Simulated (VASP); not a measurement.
# MgZnO4 (F-43m) in VASP: further runs

The runs below take MgZnO4 through single point, with PBE.

Everything below comes from runs of VASP 6.6.1. Logs are shortened: lines on timing, memory, paths and dates and some standing lists are left out, and cuts for length are marked.

## 1. The cell of the first run

It takes space group F-43m (No. 216, cubic). The conventional cell has a = 6.411 Å, b = 6.411 Å, c = 6.411 Å, α = 90.00°, β = 90.00°, γ = 90.00°. Within 1.9 Å of Mg (site symmetry -43m) lie 4 O at 1.41 Å. Zn (site symmetry -43m) has 12 O at 2.65 Å and 6 Mg at 3.21 Å within 3.5 Å. Within 1.9 Å of O (site symmetry 3m) lie 1 Mg at 1.41 Å.

## 2. Single point, PBE, collinear spin, ferromagnetic start

File INCAR:

```
SYSTEM = MgZnO4
PREC = Accurate ; ENCUT = 520
EDIFF = 1E-6 ; ISMEAR = 0
SIGMA = 0.1 ; LREAL = .False.
LASPH = .True. ; NELM = 150
ALGO = Normal ; ISIF = 2
LWAVE = .False. ; LCHARG = .False.
ISPIN = 2 ; MAGMOM = 0 0 1 1 1 1
LORBIT = 11 ; GGA = PE
NBANDS = 32
```

File KPOINTS:

```
Automatic mesh
0
Gamma
  6 6 6
  0 0 0
```

File POSCAR:

```
MgZnO4
1.0
    0.0000000000      3.2056981700      3.2056981700
    3.2056981700      0.0000000000      3.2056981700
    3.2056981700      3.2056981700      0.0000000000
Mg Zn O
1 1 4
Direct
    0.0000000000      0.0000000000      0.0000000000
    0.5000000000      0.5000000000      0.5000000000
    0.6189999900      0.1270000000      0.1270000000
    0.1270000000      0.1270000000      0.1270000000
    0.1270000000      0.6189999900      0.1270000000
    0.1270000000      0.1270000000      0.6189999900
```

Potentials or basis: VASP PAW PBE potentials, release 64 (Mg, Zn, O).

On the command line:

```sh
> cat potpaw_PBE.64/Mg/POTCAR potpaw_PBE.64/Zn/POTCAR potpaw_PBE.64/O/POTCAR > POTCAR
> mpirun -np 1 vasp_std > vasp.out
```

OUTCAR:

```text
SYSTEM = MgZnO4
   PREC = Accurate
   ENCUT = 520
   EDIFF = 1E-6
   ISMEAR = 0
   LREAL = .False.
   LASPH = .True.
   NELM = 150
   ISIF = 2
   ISPIN = 2
   LORBIT = 11
   GGA = PE

 ion  position               nearest neighbor table
   1  0.000  0.000  0.000-   4 1.41   3 1.41   5 1.41   6 1.41   2 3.21   2 3.21   2 3.21   2 3.21
                             2 3.21   2 3.21
   2  0.500  0.500  0.500-   1 3.21   1 3.21   1 3.21   1 3.21   1 3.21   1 3.21
   3  0.619  0.127  0.127-   1 1.41
   4  0.127  0.127  0.127-   1 1.41
   5  0.127  0.619  0.127-   1 1.41
   6  0.127  0.127  0.619-   1 1.41

  LATTYP: Found a face centered cubic cell.
 ALAT       =     6.4113963400

  Lattice vectors:

 A1 = (   0.0000000000,   3.2056981700,   3.2056981700)
 A2 = (   3.2056981700,   0.0000000000,   3.2056981700)
 A3 = (   3.2056981700,   3.2056981700,   0.0000000000)

Analysis of symmetry for initial positions (statically):
=====================================================================
 Subroutine PRICEL returns:
 Original cell was already a primitive cell.

 Routine SETGRP: Setting up the symmetry group for a
 face centered cubic supercell.

 Subroutine GETGRP returns: Found 24 space group operations
 (whereof 24 operations were pure point group operations)
 out of a pool of 48 trial point group operations.

The static configuration has the point symmetry T_d .

Analysis of symmetry for dynamics (positions and initial velocities):
=====================================================================
 Subroutine PRICEL returns:
 Original cell was already a primitive cell.

 Routine SETGRP: Setting up the symmetry group for a
 face centered cubic supercell.

 Subroutine GETGRP returns: Found 24 space group operations
 (whereof 24 operations were pure point group operations)
 out of a pool of 48 trial point group operations.

The dynamic configuration has the point symmetry T_d .

Analysis of structural, dynamic, and magnetic symmetry:
=====================================================================
 Subroutine PRICEL returns:
 Original cell was already a primitive cell.

 Routine SETGRP: Setting up the symmetry group for a
 face centered cubic supercell.

 Subroutine GETGRP returns: Found 24 space group operations
 (whereof 24 operations were pure point group operations)
 out of a pool of 48 trial point group operations.

The overall configuration has the point symmetry T_d .

[... 129 lines left out ...]
 Gauss-broadening in eV      SIGMA  =   0.10
  energy-cutoff  :      520.00
  volume of cell :       65.89
 maximum number of plane-waves:      1807
 NGX is ok and might be reduce to    36
   NGX = 17   NGY = 17   NGZ = 17

 number of electron      38.0000004 magnetization       4.0199316

 Free energy of the ion-electron system (eV)
  ---------------------------------------------------
  ext. energy  EPLUGINS =         0.00000000
  ---------------------------------------------------
  free energy    TOTEN  =        -4.83200382 eV

  energy without entropy =       -4.82351919  energy(sigma->0) =       -4.82776151

 E-fermi :   1.5057     XC(G=0): -10.2045

 val. band max:        1.4910558710   @ k =   0.3333   0.1667   0.0000
 cond. band min:       1.5104666388   @ k =   0.1667   0.0000   0.0000
 fundamental gap:      0.0194107679
 Fermi energy:         1.5057140402

 spin component 1

 k-point     1 :       0.0000    0.0000    0.0000
  band No.  band energies     occupation
      1     -18.3564      1.00000
      2     -15.5534      1.00000
      3     -15.5534      1.00000
      4     -15.5534      1.00000
      5      -5.2601      1.00000
      6      -5.2601      1.00000
[... 533 lines left out ...]
     30      18.9612      0.00000
     31      19.1829      0.00000
 Fermi energy:         1.5057140402

 spin component 2

 k-point     1 :       0.0000    0.0000    0.0000
  band No.  band energies     occupation
      1     -16.8338      1.00000
      2     -13.8146      1.00000
      3     -13.8146      1.00000
      4     -13.8146      1.00000
      5      -5.2228      1.00000
      6      -5.2228      1.00000
[... 533 lines left out ...]
     30      19.1321      0.00000
     31      19.2417      0.00000
 [bands above 31 left out]

------------------------ aborting loop because EDIFF is reached ----------------------------------------

  FORCE on cell =-STRESS in cart. coord.  units (eV):
  Direction    XX          YY          ZZ          XY          YZ          ZX
  --------------------------------------------------------------------------------------
  -------------------------------------------------------------------------------------
  Total       43.6122219     43.6122219     43.6122219      0.0000000     -0.0000000      0.0000000
  in kB     1060.5250038   1060.5250038   1060.5250038      0.0000000     -0.0000000      0.0000000
  external PRESSURE =    1060.5250038 kB  Pullay stress =       0.0000000 kB

 VOLUME and BASIS-vectors are now :
 -----------------------------------------------------------------------------
  energy-cutoff  :      520.00
  volume of cell :       65.89
      direct lattice vectors                 reciprocal lattice vectors
     0.000000000  3.205698170  3.205698170    -0.155972264  0.155972264  0.155972264
     3.205698170  0.000000000  3.205698170     0.155972264 -0.155972264  0.155972264
     3.205698170  3.205698170  0.000000000     0.155972264  0.155972264 -0.155972264

 POSITION                                       TOTAL-FORCE (eV/Angst)
 -----------------------------------------------------------------------------------
      0.00000      0.00000      0.00000         0.000000      0.000000      0.000000
      3.20570      3.20570      3.20570         0.000000      0.000000      0.000000
      0.81425      2.39145      2.39145        13.510354    -13.510354    -13.510354
      0.81425      0.81425      0.81425        13.510354     13.510354     13.510354
      2.39145      0.81425      2.39145       -13.510354     13.510354    -13.510354
      2.39145      2.39145      0.81425       -13.510354    -13.510354     13.510354
 -----------------------------------------------------------------------------------
    total drift:                                0.000081      0.000081      0.000081

  FREE ENERGIE OF THE ION-ELECTRON SYSTEM (eV)
  ---------------------------------------------------
  free  energy   TOTEN  =        -4.8320038213 eV

  energy  without entropy=       -4.8235191929  energy(sigma->0) =       -4.82776151

 total charge

# of ion       s       p       d       tot
------------------------------------------
    1        0.514   0.902   0.786   2.201
    2        0.277   0.141   9.827  10.246
    3        1.630   3.342   0.000   4.972
    4        1.630   3.342   0.000   4.972
    5        1.630   3.342   0.000   4.972
    6        1.630   3.342   0.000   4.972
--------------------------------------------------
tot          7.312  14.411  10.613  32.336

 magnetization (x)

# of ion       s       p       d       tot
------------------------------------------
    1        0.063   0.169   0.183   0.415
    2       -0.029  -0.017  -0.001  -0.047
    3        0.021   0.891   0.000   0.912
    4        0.021   0.891   0.000   0.912
    5        0.021   0.891   0.000   0.912
    6        0.021   0.891   0.000   0.912
--------------------------------------------------
tot          0.119   3.714   0.182   4.015
```

OSZICAR:

```text
N       E                     dE             d eps       ncg     rms          rms(c)
DAV:   1     0.360541777725E+03    0.36054E+03   -0.18760E+04  2056   0.138E+03
DAV:   2     0.224636533323E+02   -0.33808E+03   -0.31025E+03  2192   0.367E+02
DAV:   3    -0.129819890748E+02   -0.35446E+02   -0.34450E+02  2408   0.115E+02
[... 11 lines left out ...]
DAV:  15    -0.483126791247E+01    0.75061E-03   -0.29765E-03  2264   0.640E-01    0.251E-01
DAV:  16    -0.483195960430E+01   -0.69169E-03   -0.63942E-04  2280   0.141E-01    0.313E-02
DAV:  17    -0.483187643234E+01    0.83172E-04   -0.36771E-04  2208   0.127E-01    0.109E-01
DAV:  18    -0.483199353724E+01   -0.11710E-03   -0.89970E-05  2352   0.785E-02    0.275E-02
DAV:  19    -0.483200344025E+01   -0.99030E-05   -0.20822E-05  2272   0.330E-02    0.372E-03
DAV:  20    -0.483200382131E+01   -0.38106E-06   -0.89266E-07  1880   0.723E-03
   1 F= -.48320038E+01 E0= -.48277615E+01  d E =-.848463E-02  mag=     4.0202
```

Run time: 94 s. Hardware: 1 thread of Intel Xeon Platinum 8488C (Sapphire Rapids), shared host; peak memory 0.26 GiB.

What came out:

```yaml
Free_energy: -4.8320 eV
Pressure: 106.1 GPa
Largest_force: 23.401 eV/Å
Band_gap_on_the_k_mesh: zero (filled and empty bands overlap)
Net_moment: 4.02 μB per cell
Site_moments: Mg +0.41; Zn -0.05; O +0.91 μB
Valence_electrons_inside_the_program's_atomic_spheres: Mg 2.20; Zn 10.25; O 4.97
```

Forces on the atoms (eV/Å):
```
Mg    0.000   0.000   0.000
Zn    0.000   0.000   0.000
O    13.510 -13.510 -13.510
O    13.510  13.510  13.510
O   -13.510  13.510 -13.510
O   -13.510 -13.510  13.510
```

Caveat: forces of over 1 eV/Å act on the atoms, so gaps and moduli don't describe the material at rest.

## 3. Single point, PBE, collinear spin, ferromagnetic start

File INCAR:

```
SYSTEM = MgZnO4
PREC = Accurate ; ENCUT = 600
EDIFF = 1E-6 ; ISMEAR = 0
SIGMA = 0.1 ; LREAL = .False.
LASPH = .True. ; NELM = 200
ALGO = Normal ; ISIF = 2
LWAVE = .False. ; LCHARG = .False.
ISPIN = 2 ; MAGMOM = 0 0 1 1 1 1
LORBIT = 11 ; GGA = PE
NBANDS = 36 ; GGA_COMPAT = .False.
```

KPOINTS is that of step 2.

POSCAR is that of step 2.

Potentials or basis: VASP PAW PBE potentials, release 64 (Mg_sv, Zn, O).

On the command line:

```sh
> cat potpaw_PBE.64/Mg_sv/POTCAR potpaw_PBE.64/Zn/POTCAR potpaw_PBE.64/O/POTCAR > POTCAR
> mpirun -np 1 vasp_std > vasp.out
```

Wall time 2 min (1 thread of Intel Xeon Platinum 8488C (Sapphire Rapids), shared host); peak memory 0.28 GiB.

Results (log left out):

```
Free energy                                           : -5.3925 eV
Pressure                                              : 100.9 GPa
Largest force                                         : 22.333 eV/Å
Band gap on the k mesh                                : zero (filled and empty bands overlap)
Net moment                                            : 4.02 μB per cell
Site moments                                          : Mg +0.23; Zn -0.05; O +0.91 μB
Valence electrons inside the program's atomic spheres : Mg 9.04; Zn 10.25; O 4.99
```

Forces on the atoms (eV/Å):
```
Mg    0.000   0.000   0.000
Zn    0.000   0.000   0.000
O    12.894 -12.894 -12.894
O    12.894  12.894  12.894
O   -12.894  12.894 -12.894
O   -12.894 -12.894  12.894
```

Levels at points of the mesh, in eV from the Fermi level:
Spin up:
```
           k point  band 23  band 24  band 25  band 26  band 27  band 28
(0.00, 0.00, 0.00)    -0.57    -0.49    -0.49    -0.49     7.09     7.09
(0.50, 0.00, 0.00)    -0.73    -0.73    -0.48     1.52     5.36     8.32
(0.50, 0.50, 0.00)    -2.20    -0.63    -0.63     2.08     6.22     8.13
```
Spin down:
```tsv
k point	band 17	band 18	band 19	band 20	band 21	band 22	band 23	band 24	band 25	band 26
(0.00, 0.00, 0.00)	-3.67	-2.78	-2.78	-0.49	0.90	0.90	0.90	1.76	1.76	1.76
(0.50, 0.00, 0.00)	-3.07	-1.82	-1.82	-0.96	-0.96	0.17	0.92	1.78	1.78	1.85
(0.50, 0.50, 0.00)	-2.71	-2.48	-1.43	-0.96	-0.63	-0.63	-0.25	1.72	1.72	2.55
```

Caveat: the cutoff is under 1.25 times the usual one of these potentials, so pressure, stress and relaxed cells hold a basis-set (Pulay) error; forces of over 1 eV/Å act on the atoms, so gaps and moduli don't describe the material at rest.

## 4. Single point, PBE, collinear spin, ferrimagnetic start

This run uses another cell than the first one, of 17.21 Å³/atom, 1.567 times its volume.

File INCAR:

```
SYSTEM = MgZnO4
PREC = Accurate ; ENCUT = 520
EDIFF = 1E-6 ; ISMEAR = 0
SIGMA = 0.1 ; LREAL = .False.
LASPH = .True. ; NELM = 150
ALGO = Normal ; ISIF = 2
LWAVE = .False. ; LCHARG = .False.
ISPIN = 2 ; MAGMOM = 0 -0.12 1.14 1.14 1.14 1.14
LORBIT = 11 ; GGA = PE
NBANDS = 32
```

File KPOINTS:

```
regular mesh
0
Gamma
  10 10 10
  0 0 0
```

File POSCAR:

```
MgZnO4
1.0
    0.0000000000      3.7232799836      3.7232799836
    3.7232799836      0.0000000000      3.7232799836
    3.7232799836      3.7232799836      0.0000000000
Mg Zn O
1 1 4
Direct
    0.0000000000      0.0000000000      0.0000000000
    0.5000000000      0.5000000000      0.5000000000
    0.8510336020      0.8510336020      0.4468991940
    0.8510336020      0.4468991940      0.8510336020
    0.4468991940      0.8510336020      0.8510336020
    0.8510336020      0.8510336020      0.8510336020
```

Potentials or basis: VASP PAW PBE potentials, release 64 (Mg, Zn, O).

On the command line:

```sh
> cat potpaw_PBE.64/Mg/POTCAR potpaw_PBE.64/Zn/POTCAR potpaw_PBE.64/O/POTCAR > POTCAR
> mpirun -np 1 vasp_std > vasp.out
```

It took 5.2 min on 1 thread of Intel Xeon Platinum 8259CL at 2.50GHz (Skylake/Cascade Lake), shared host; peak memory 0.44 GiB.

It converged, with:

```
Free energy                                           : -19.8447 eV
Pressure                                              : -0.2 GPa
Largest force                                         : 0.008 eV/Å
Net moment                                            : 4.55 μB per cell
Site moments                                          : Mg +0.04; Zn -0.09; O +1.00 μB
Valence electrons inside the program's atomic spheres : Mg 0.46; Zn 10.37; O 4.75
```

Forces in eV/Å, atoms in the order of the input:
```
Mg   0.000  0.000  0.000
Zn   0.000  0.000  0.000
O    0.005  0.005 -0.005
O    0.005 -0.005  0.005
O   -0.005  0.005  0.005
O   -0.005 -0.005 -0.005
```

Levels at points of the mesh, in eV from the Fermi level:
Spin up:
| k point | band 18 | band 19 | band 20 | band 21 | band 22 | band 23 | band 24 | band 25 |
| --- | --- | --- | --- | --- | --- | --- | --- | --- |
| (0.00, 0.00, 0.00) | -1.17 | -1.17 | -1.00 | -1.00 | -1.00 | 5.77 | 5.77 | 5.77 |
| (0.50, 0.00, 0.00) | -1.84 | -1.16 | -1.02 | -1.02 | 0.06 | 4.12 | 6.10 | 6.10 |
| (0.50, 0.50, 0.00) | -1.95 | -1.71 | -1.05 | -1.05 | 0.43 | 4.28 | 5.86 | 5.86 |
Spin down:
| k point | band 15 | band 16 | band 17 | band 18 | band 19 | band 20 |
| --- | --- | --- | --- | --- | --- | --- |
| (0.00, 0.00, 0.00) | -1.81 | -1.31 | 0.85 | 0.85 | 0.85 | 1.06 |
| (0.50, 0.00, 0.00) | -1.60 | -1.02 | -0.06 | -0.06 | 0.63 | 0.86 |
| (0.50, 0.50, 0.00) | -1.31 | -1.26 | -0.20 | -0.20 | 0.14 | 1.00 |

## 5. Overview

| potentials or basis | spin | cell | k mesh | cutoff (eV) | second run | gap on the mesh (eV) | pressure (GPa) | moment (μB) | largest force (eV/Å) |
| --- | --- | --- | --- | --- | --- | --- | --- | --- | --- |
| VASP PAW PBE potentials, release 64 (Mg, Zn, O) | collinear, ferromagnetic start | a = 4.534 Å, angles 60.0°, 6 atoms | 6 × 6 × 6 | 520 | - | none | 106.1 | 4.02 | 23.40 |
| VASP PAW PBE potentials, release 64 (Mg_sv, Zn, O) | collinear, ferromagnetic start | a = 4.534 Å, angles 60.0°, 6 atoms | 6 × 6 × 6 | 600 | valence_matched | none | 100.9 | 4.02 | 22.33 |
| VASP PAW PBE potentials, release 64 (Mg, Zn, O) | collinear, ferrimagnetic start | a = 5.266 Å, angles 60.0°, 6 atoms | 10 × 10 × 10 | 520 | - | none | -0.2 | 4.55 | 0.01 |

Alike in all rows: task single point; level PBE; smearing gaussian 0.1 eV.

Caveats: forces of over 1 eV/Å act on the atoms, so gaps and moduli don't describe the material at rest (some runs); the cutoff is under 1.25 times the usual one of these potentials, so pressure, stress and relaxed cells hold a basis-set (Pulay) error (some runs).

Total energies depend on the potentials used, so only differences within one code and one set of settings carry meaning.

The «fundamental gap» in VASP's log is the distance between the sampled levels on either side of the Fermi energy, which even a metal has on a finite mesh.

Follow-up:

There is a fault in the input of one of the VASP runs behind these results (MgZnO4, PBE, 6×6×6 mesh, Mg_sv). ENCUT = 600 eV leaves little margin over the default cutoff (ENMAX) of the Mg_sv potential. An incomplete basis shows most in the stress, where it acts as a false pressure (Pulay stress), and so also in a relaxed cell. The usual choice for stresses is about 1.3 times the largest ENMAX.

The run was repeated with this line in the INCAR, and nothing else changed:

```
ENCUT = 650
```

|  | first run | second run |
| --- | --- | --- |
| pressure (GPa) | 100.93 | 100.60 |
| size of the cell's net moment (μB) | 4.02 | 4.02 |
| largest force on an atom (eV/Å) | 22.333 | 22.321 |

With the change the pressure falls by 0.33 GPa. As far as this setting goes, the second run's values are the better ones. The other settings and the input cell are as before, and weren't tested.

Both runs used VASP 6.6.1, the later one in a build with local bug fixes that don't change this comparison. The second took 99 s on one core of an Intel Xeon 6975P-C, on a shared host.
